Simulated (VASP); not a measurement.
# MgZn4O (P-6m2) in VASP: notebook

The runs below take MgZn4O through relaxation of cell and atoms, single point, with PBE.

All numbers are computed with VASP 6.6.1; they aren't measurements. Logs are shortened: lines on timing, memory, paths and dates and some standing lists are left out, and cuts for length are marked.

## (1) The cell of the first run

The structure is hexagonal, space group P-6m2 (No. 187). Conventional cell: a = 5.125 Å, b = 5.125 Å, c = 3.932 Å, α = 90.00°, β = 90.00°, γ = 120.00°. Mg (site symmetry -6m2) has 9 Zn at 2.47 to 2.96 Å and 3 O at 2.96 Å within 3.3 Å. Within 3.2 Å of Zn (site symmetry -6m2) lie 6 Zn at 2.45 Å and 3 O at 2.96 Å and 3 Mg at 2.96 Å. Zn (site symmetry mm2) has 6 Zn at 2.45 to 2.59 Å and 2 Mg at 2.47 Å within 3.2 Å. O (site symmetry -6m2) has 3 Mg at 2.96 Å and 15 Zn at 2.96 to 3.23 Å within 3.9 Å.

## (2) Relaxation of cell and atoms, PBE

File INCAR:

```
  PREC = Accurate
  ENCUT = 600
  EDIFF = 1E-6
  ISMEAR = 0
  SIGMA = 0.2
  LREAL = False
  LASPH = True
  NELM = 100
  ALGO = Normal
  ISIF = 3
  LWAVE = False
  LCHARG = False
  GGA = PE
  IBRION = 2
  NSW = 36
  EDIFFG = -0.08
```

File KPOINTS:

```
Automatic mesh
0
Gamma
  4 4 4
```

File POSCAR:

```
MgZn4O
1.0
    5.1248022800      0.0000000000      0.0000000000
   -2.5624011400      4.4382089700      0.0000000000
    0.0000000000      0.0000000000      3.9324042000
Mg Zn O
1 4 1
Direct
    0.3333333300      0.6666666700      0.0000000000
    0.6666666700      0.3333333300      0.0000000000
    0.9963070200      0.4981535100      0.5000000000
    0.5018464900      0.4981535100      0.5000000000
    0.5018464900      0.0036929800      0.5000000000
    0.0000000000      0.0000000000      0.0000000000
```

Potentials or basis: VASP PAW PBE potentials, release 64 (Mg, Zn, O).

Launch:

```console
> cat potpaw_PBE.64/Mg/POTCAR potpaw_PBE.64/Zn/POTCAR potpaw_PBE.64/O/POTCAR > POTCAR
> mpirun -np 1 vasp_std > vasp.out
```

OUTCAR:

```text
PREC = Accurate
   ENCUT = 600
   EDIFF = 1E-6
   ISMEAR = 0
   LREAL = False
   LASPH = True
   NELM = 100
   ISIF = 3
   GGA = PE
   IBRION = 2
   NSW = 36
   EDIFFG = -0.08

 ion  position               nearest neighbor table
   1  0.333  0.667  0.000-   3 2.47   3 2.47   5 2.47   5 2.47   4 2.47   4 2.47   2 2.96   2 2.96
                             2 2.96
   2  0.667  0.333  0.000-   3 2.45   3 2.45   5 2.45   5 2.45   4 2.45   4 2.45   1 2.96   1 2.96
                             1 2.96
   3  0.996  0.498  0.500-   2 2.45   2 2.45   1 2.47   1 2.47   4 2.53   5 2.53   4 2.59   5 2.59

   4  0.502  0.498  0.500-   2 2.45   2 2.45   1 2.47   1 2.47   3 2.53   5 2.53   3 2.59   5 2.59

   5  0.502  0.004  0.500-   2 2.45   2 2.45   1 2.47   1 2.47   3 2.53   4 2.53   4 2.59   3 2.59

   6  0.000  0.000  0.000-

  LATTYP: Found a hexagonal cell.
 ALAT       =     5.1248022800
 C/A-ratio  =     0.7673279836

  Lattice vectors:

 A1 = (   5.1248022800,   0.0000000000,   0.0000000000)
 A2 = (  -2.5624011400,   4.4382089700,   0.0000000000)
 A3 = (   0.0000000000,   0.0000000000,   3.9324042000)

Analysis of symmetry for initial positions (statically):
=====================================================================
 Subroutine PRICEL returns:
 Original cell was already a primitive cell.

 Routine SETGRP: Setting up the symmetry group for a
 hexagonal supercell.

 Subroutine GETGRP returns: Found 12 space group operations
 (whereof 12 operations were pure point group operations)
 out of a pool of 24 trial point group operations.

The static configuration has the point symmetry D_3h.

Analysis of symmetry for dynamics (positions and initial velocities):
=====================================================================
 Subroutine PRICEL returns:
 Original cell was already a primitive cell.

 Routine SETGRP: Setting up the symmetry group for a
 hexagonal supercell.

 Subroutine GETGRP returns: Found 12 space group operations
 (whereof 12 operations were pure point group operations)
 out of a pool of 24 trial point group operations.

The dynamic configuration has the point symmetry D_3h.

 Subroutine INISYM returns: Found 12 space group operations
 (whereof 12 operations are pure point group operations),
 and found     1 'primitive' translations

----------------------------------------------------------------------------------------

                                     Primitive cell

  volume of cell :      89.4423

  direct lattice vectors                    reciprocal lattice vectors
     5.124802280  0.000000000  0.000000000     0.195129479  0.112658057  0.000000000
    -2.562401140  4.438208970  0.000000000     0.000000000  0.225316114  0.000000000
     0.000000000  0.000000000  3.932404200     0.000000000  0.000000000  0.254297358

  length of vectors
     5.124802280  5.124802285  3.932404200     0.225316115  0.225316114  0.254297358

  position of ions in fractional coordinates (direct lattice)
     0.333333330  0.666666670  0.000000000
     0.666666670  0.333333330  0.000000000
     0.996307020  0.498153510  0.500000000
     0.501846490  0.498153510  0.500000000
     0.501846490  0.003692980  0.500000000
     0.000000000  0.000000000  0.000000000

  ion indices of the primitive-cell ions
   primitive index   ion index
                 1           1
                 2           2
                 3           3
                 4           4
                 5           5
                 6           6

----------------------------------------------------------------------------------------

 KPOINTS: Automatic mesh

Automatic generation of k-mesh.
 Grid dimensions read from file:
 generate k-points for:    4    4    4

 Generating k-lattice:

  Cartesian coordinates                     Fractional coordinates (reciprocal lattice)
     0.048782370  0.028164514  0.000000000     0.250000000 -0.000000000  0.000000000
     0.000000000  0.056329029  0.000000000     0.000000000  0.250000000  0.000000000
     0.000000000  0.000000000  0.063574340     0.000000000  0.000000000  0.250000000

  Length of vectors
     0.056329029  0.056329029  0.063574340

  Shift w.r.t. Gamma in fractional coordinates (k-lattice)
     0.000000000  0.000000000  0.000000000

 Subroutine IBZKPT returns following result:
 ===========================================

 Found     12 irreducible k-points:

 Following reciprocal coordinates:
            Coordinates               Weight
  0.000000  0.000000  0.000000      1.000000
  0.250000  0.000000  0.000000      6.000000
  0.500000  0.000000  0.000000      3.000000
  0.250000  0.250000  0.000000      6.000000
  0.000000  0.000000  0.250000      2.000000
  0.250000  0.000000  0.250000     12.000000
  0.500000  0.000000  0.250000      6.000000
  0.250000  0.250000  0.250000     12.000000
  0.000000  0.000000  0.500000      1.000000
  0.250000  0.000000  0.500000      6.000000
  0.500000  0.000000  0.500000      3.000000
  0.250000  0.250000  0.500000      6.000000
   k-points           NKPTS =     12   k-points in BZ     NKDIM =     12   number of bands    NBANDS=     33
   number of dos      NEDOS =    301   number of ions     NIONS =      6
   total plane-waves  NPLWV =  56448
   dimension x,y,z NGX =    42 NGY =   42 NGZ =   32
   dimension x,y,z NGXF=    84 NGYF=   84 NGZF=   64
   ions per type =               1   4   1
   NGX,Y,Z   is equivalent  to a cutoff of  13.62, 13.62, 13.53 a.u.
   NGXF,Y,Z  is equivalent  to a cutoff of  27.25, 27.25, 27.06 a.u.
 SYSTEM =  unknown system
   PREC   = accura    normal or accurate (medium, high low for compatibility)
   ISTART =      0    job   : 0-new  1-cont  2-samecut
   ICHARG =      2    charge: 1-file 2-atom 10-const
   ISPIN  =      1    spin polarized calculation?
   LNONCOLLINEAR =      F non collinear calculations
   LSORBIT =      F    spin-orbit coupling
   LASPH  =      T    aspherical Exc in radial PAW
   ENCUT  =  600.0 eV  44.10 Ry    6.64 a.u.  10.24 10.24  7.85*2*pi/ulx,y,z
   NELM   =    100;   NELMIN=  2; NELMDL= -5     # of ELM steps
   EDIFF  = 0.1E-05   stopping-criterion for ELM
   LREAL  =      F    real-space projection
   EDIFFG = -.8E-01   stopping-criterion for IOM
   NSW    =     36    number of steps for IOM
   IBRION =      2    ionic relax: 0-MD 1-quasi-New 2-CG
   NFREE  =      1    steps in history (QN), initial steepest desc. (CG)
   ISIF   =      3    stress and relaxation
   ISYM   =      2    0-nonsym 1-usesym 2-fastsym
   POTIM  = 0.5000    time-step for ionic-motion
   TEBEG  =    0.0;   TEEND  =   0.0 temperature during run
   PSTRESS=    0.0 pullay stress
   NELECT =      56.0000    total number of electrons
   NUPDOWN=      -1.0000    fix difference up-down
   EMIN   =  10.00;   EMAX   =-10.00  energy-range for DOS
   EFERMI =   0.00;   METHOD = LEGACY
   ISMEAR =     0;   SIGMA  =   0.20  broadening in eV -4-tet -1-fermi 0-gaus
   EFERMI_NEDOS =   21; number of points for ismear=-14 and -15
   IALGO  =     38    algorithm
   IMIX   =      4    mixing-type and parameters
     AMIX     =   0.40;   BMIX     =  1.00
     AMIX_MAG =   1.60;   BMIX_MAG =  1.00
  volume/ion in A,a.u.               =      14.91       100.60
  Fermi-wavevector in a.u.,A,eV,Ry     =   1.400522  2.646602 26.687297  1.961461
  Thomas-Fermi vector in A             =   2.523474
   LORBIT       =      0    0 simple, 1 ext, 2 COOP (PROOUT), +10 PAW based schemes
   GGA     = PE    functional components
   LHFCALC =     F    Hartree Fock is set to
   AEXX    =    0.0000 exact exchange contribution
   IVDW    =     0    specifies the selected vdW correction
   LEPSILON=     F    determine dielectric tensor
   LRPA    =     F    only Hartree local field effects (RPA)
 conjugate gradient relaxation of ions
 non-spin polarized calculation
 Gauss-broadening in eV      SIGMA  =   0.20
  energy-cutoff  :      600.00
  volume of cell :       89.44
 maximum number of plane-waves:      3008
 NGX is ok and might be reduce to    42
   NGX = 21   NGY = 21   NGZ = 15

--------------------------------------- Ionic step        1  -------------------------------------------

 number of electron      55.9999991 magnetization

 Free energy of the ion-electron system (eV)
  ---------------------------------------------------
  ext. energy  EPLUGINS =         0.00000000
  ---------------------------------------------------
  free energy    TOTEN  =        -8.46445371 eV

  energy without entropy =       -8.42967811  energy(sigma->0) =       -8.44706591

------------------------ aborting loop because EDIFF is reached ----------------------------------------

  FORCE on cell =-STRESS in cart. coord.  units (eV):
  Direction    XX          YY          ZZ          XY          YZ          ZX
  --------------------------------------------------------------------------------------
  -------------------------------------------------------------------------------------
  Total        3.4699104      3.4699104     14.5941288      0.0000000     -0.0000000      0.0000000
  in kB       62.1563959     62.1563961    261.4241746      0.0000000     -0.0000000      0.0000000
  external PRESSURE =     128.5789889 kB  Pullay stress =       0.0000000 kB
[... 101 lines left out ...]
  FREE ENERGIE OF THE ION-ELECTRON SYSTEM (eV)
  ---------------------------------------------------
  free  energy   TOTEN  =        -9.3474200406 eV

  energy  without entropy=       -9.2872037414  energy(sigma->0) =       -9.31731189

 E-fermi :   1.3632     XC(G=0):  -9.9281

 val. band max:        1.3188838915   @ k =   0.5000   0.0000   0.2500
 cond. band min:       1.4482848638   @ k =   0.2500   0.2500   0.5000
 fundamental gap:      0.1294009723
 Fermi energy:         1.3632250435

 k-point     1 :       0.0000    0.0000    0.0000
  band No.  band energies     occupation
      1     -14.2783      2.00000
      2      -7.6688      2.00000
      3      -6.5493      2.00000
      4      -6.4788      2.00000
      5      -6.4788      2.00000
      6      -6.3927      2.00000
[... 421 lines left out ...]
     32       5.2217      0.00000
     33       6.8835      0.00000

[... ionic steps 4 to 9 ...]

--------------------------------------- Ionic step       10  -------------------------------------------

 number of electron      55.9999912 magnetization

------------------------ aborting loop because EDIFF is reached ----------------------------------------

  FORCE on cell =-STRESS in cart. coord.  units (eV):
  Direction    XX          YY          ZZ          XY          YZ          ZX
  --------------------------------------------------------------------------------------
  -------------------------------------------------------------------------------------
  Total       -0.0406810     -0.0406810      0.6667365      0.0000000      0.0000000      0.0000000
  in kB       -0.6524913     -0.6524913     10.6939336      0.0000000      0.0000000      0.0000000
  external PRESSURE =       3.1296503 kB  Pullay stress =       0.0000000 kB
[... 65 lines left out ...]
  energy  without entropy=       -9.4497758557  energy(sigma->0) =       -9.50255348

--------------------------------------- Ionic step       12  -------------------------------------------

 number of electron      56.0000075 magnetization

 Free energy of the ion-electron system (eV)
  ---------------------------------------------------
  ext. energy  EPLUGINS =         0.00000000
  ---------------------------------------------------
  free energy    TOTEN  =        -9.57019483 eV

  energy without entropy =       -9.48657939  energy(sigma->0) =       -9.52838711

 E-fermi :   1.8739     XC(G=0): -10.1302

 val. band max:        1.7484387468   @ k =   0.5000   0.0000   0.2500
 cond. band min:       1.8853318450   @ k =   0.2500   0.0000   0.5000
 fundamental gap:      0.1368930982
 Fermi energy:         1.8738859077

 k-point     1 :       0.0000    0.0000    0.0000
  band No.  band energies     occupation
      1     -14.2271      2.00000
      2      -7.7836      2.00000
      3      -6.6699      2.00000
      4      -6.6699      2.00000
      5      -6.5622      2.00000
      6      -6.2470      2.00000
[... 454 lines left out ...]
  FREE ENERGIE OF THE ION-ELECTRON SYSTEM (eV)
  ---------------------------------------------------
  free  energy   TOTEN  =        -9.5701948279 eV

  energy  without entropy=       -9.4865793930  energy(sigma->0) =       -9.52838711

 reached required accuracy - stopping structural energy minimisation
```

Wall time 8.8 min (1 thread of Intel Xeon Platinum 8259CL at 2.50GHz (Skylake/Cascade Lake), shared host); peak memory 0.25 GiB.

Results:

```yaml
Free_energy: -9.5702 eV
Relaxed_volume: 17.07 Å³/atom
Relaxed_cell: a = 4.849 Å, b = 4.849 Å, c = 5.030 Å, α = 90.00°, β = 90.00°, γ = 120.00°
Space_group_after_relaxing_to_0.05_Å: P-6m2 (No. 187)
Energy_gained_by_relaxing: 184.3 meV/atom
Ionic_steps: 12
Pressure_after_relaxing: -0.6 GPa
Largest_force_after_relaxing: 0.058 eV/Å
Band_gap_on_the_k_mesh: zero (band 28 reaches 3.25 eV, above the bottom of band 29 at 1.71 eV)
```

Forces in eV/Å, atoms in the order of the input:
```
Mg   0.000  0.000  0.000
Zn   0.000  0.000  0.000
Zn   0.051  0.029  0.000
Zn  -0.051  0.029  0.000
Zn   0.000 -0.058  0.000
O    0.000  0.000  0.000
```

The path:
```
step  energy change (eV)  largest force (eV/Å)  pressure (GPa)  volume (Å³)
   1              0.0000                0.3732           12.86        89.44
   2             -0.8814                0.0481           -1.04       105.59
   3             -0.8830                0.0730           -1.69       106.97
   4             -0.8833                0.0665           -1.51       106.60
   5             -0.9511                0.1052           -0.97       104.63
   6             -1.0496                0.1509            0.60        99.49
   7             -0.6507                0.2848           11.83        88.70
   8             -1.0569                0.1918            1.18        98.43
   9             -1.0580                0.2086            1.59        97.56
  10             -1.0899                0.2169            0.31        99.89
  11             -1.0909                0.3291            0.04       100.46
  12             -1.1057                0.0584           -0.65       102.41
```

Final structure:
```
Mg Zn O
1.0
     4.84886    0.00000    0.00000
    -2.42443    4.19924    0.00000
     0.00000    0.00000    5.02979
Mg Zn O
1 4 1
Direct
  0.33333 0.66667 0.00000
  0.66667 0.33333 0.00000
  0.99693 0.49847 0.50000
  0.50153 0.49847 0.50000
  0.50153 0.00307 0.50000
  0.00000 0.00000 0.00000
```

Levels at points of the mesh, in eV from the Fermi level:
```csv
k point,band 25,band 26,band 27,band 28,band 29,band 30,band 31,band 32
"(0.00, 0.00, 0.00)",-2.20,-2.20,-0.80,-0.16,0.29,0.29,1.93,1.93
"(0.50, 0.00, 0.00)",-2.19,-1.54,-0.66,-0.37,0.04,0.84,1.54,2.10
"(0.00, 0.00, 0.50)",-2.00,-1.88,-1.03,1.38,1.38,1.50,1.50,1.84
"(0.50, 0.00, 0.50)",-2.54,-2.26,-1.68,-0.36,-0.15,0.89,2.29,4.74
```

Caveat: the k points lie up to 0.37 Å⁻¹ apart in the final cell; the relaxation stopped at a loose force limit of 0.08 eV/Å, so its end isn't a converged minimum.

(Continued in part 2 of 3.)

The «fundamental gap» in VASP's log is the distance between the sampled levels on either side of the Fermi energy, which even a metal has on a finite mesh.
